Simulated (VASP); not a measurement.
Runs of VASP 6.6.1 on GdO. Symmetry: Pm-3m, No. 221, cubic system. Conventional cell: a = 2.802 Å, b = 2.802 Å, c = 2.802 Å, α = 90.00°, β = 90.00°, γ = 90.00°. Gd (site symmetry m-3m) has 8 O at 2.43 Å as nearest neighbours. Around O (site symmetry m-3m) lie 8 Gd at 2.43 Å. The cell comes from a database or a generator and needn't be the stable form of this composition.

```tsv
spin	U	fixed moment (μB)	k mesh	supercell	pressure (GPa)	moment (μB)
collinear, antiferromagnetic start	Gd f U = 8 eV	-	5 × 5 × 7	[1, 1, 0, -1, 1, 0, 0, 0, 1]	42.9	0.00
collinear, random start	Gd f U = 5 eV	-	7 × 7 × 7	-	41.4	7.24
collinear, ferrimagnetic start	Gd f U = 5 eV	-	6 × 6 × 6	[0, 1, 1, 1, 0, 1, 1, 1, 0]	41.4	0.00
collinear, antiferromagnetic start	Gd f U = 5 eV	-	7 × 7 × 4	[1, 0, 0, 0, 1, 0, 0, 0, 2]	41.9	0.00
collinear, ferromagnetic start	Gd f U = 5 eV	1	7 × 7 × 7	-	(b)	1.00
collinear, zero start	Gd f U = 8 eV	-	7 × 7 × 7	-	42.0	7.22
collinear, ferromagnetic start	Gd f U = 8 eV	4	7 × 7 × 7	-	(a)	4.00
```

Alike in all rows: task single point; level PBEsol+U; potentials or basis VASP PAW PBE potentials, recommended; cell as given; cutoff (eV) 520; smearing gaussian 0.05 eV.

Problem. Fill in the values left out.

Solution. (a) 52.0; (b) 37.6.

Caveats: so large a pressure means that the cell lies far from this level's equilibrium, or that cutoff or potentials fall short; the potentials were made for another functional, which shifts forces and pressure; moment held away from its start (some runs).

Timing: 7 timed runs behind this (PBEsol+U single point; inputs of 2 to 4 atoms) took 18 s to 3.8 min of wall time each (median 61 s), on one MPI rank of Intel Xeon Platinum 8488C (Sapphire Rapids). Launch command: `mpirun -np 1 vasp_std > vasp.out`. The hosts were shared, so the times are rough.

A second look at the settings:

The output of one of the VASP runs behind these results (GdO, PBEsol+U, 7×7×7 mesh) holds a warning:

```
Your highest band is occupied at some k-points! Unless you are
performing a calculation for an insulator or semiconductor, without
unoccupied bands, you have included TOO FEW BANDS!! Please increase
the parameter NBANDS in file INCAR to ensure that the highest band
is unoccupied at all k-points. It is always recommended to include
a few unoccupied bands to accelerate the convergence of
molecular-dynamics runs (even for insulators or semiconductors),
since the presence of unoccupied bands improves wavefunction
prediction and helps to suppress 'band-crossings'.
```

With 17 bands the highest one wasn't always empty. A run without an empty band can't tell whether further states should be occupied, and if they should, its results are off.

So the calculation was run again with this line in the INCAR, and nothing else changed:

```
NBANDS = 24
```

The warning no longer appears.

|  | first run | second run |
| --- | --- | --- |
| pressure (GPa) | 41.36 | 41.18 |
| size of the cell's net moment (μB) | 7.24 | 7.22 |

Here the values hardly move, which could only be known by checking.

Both runs used VASP 6.6.1, the later one in a build with local bug fixes. The second took 31 s on one core of an Intel Xeon Platinum 8375C, on a shared host.
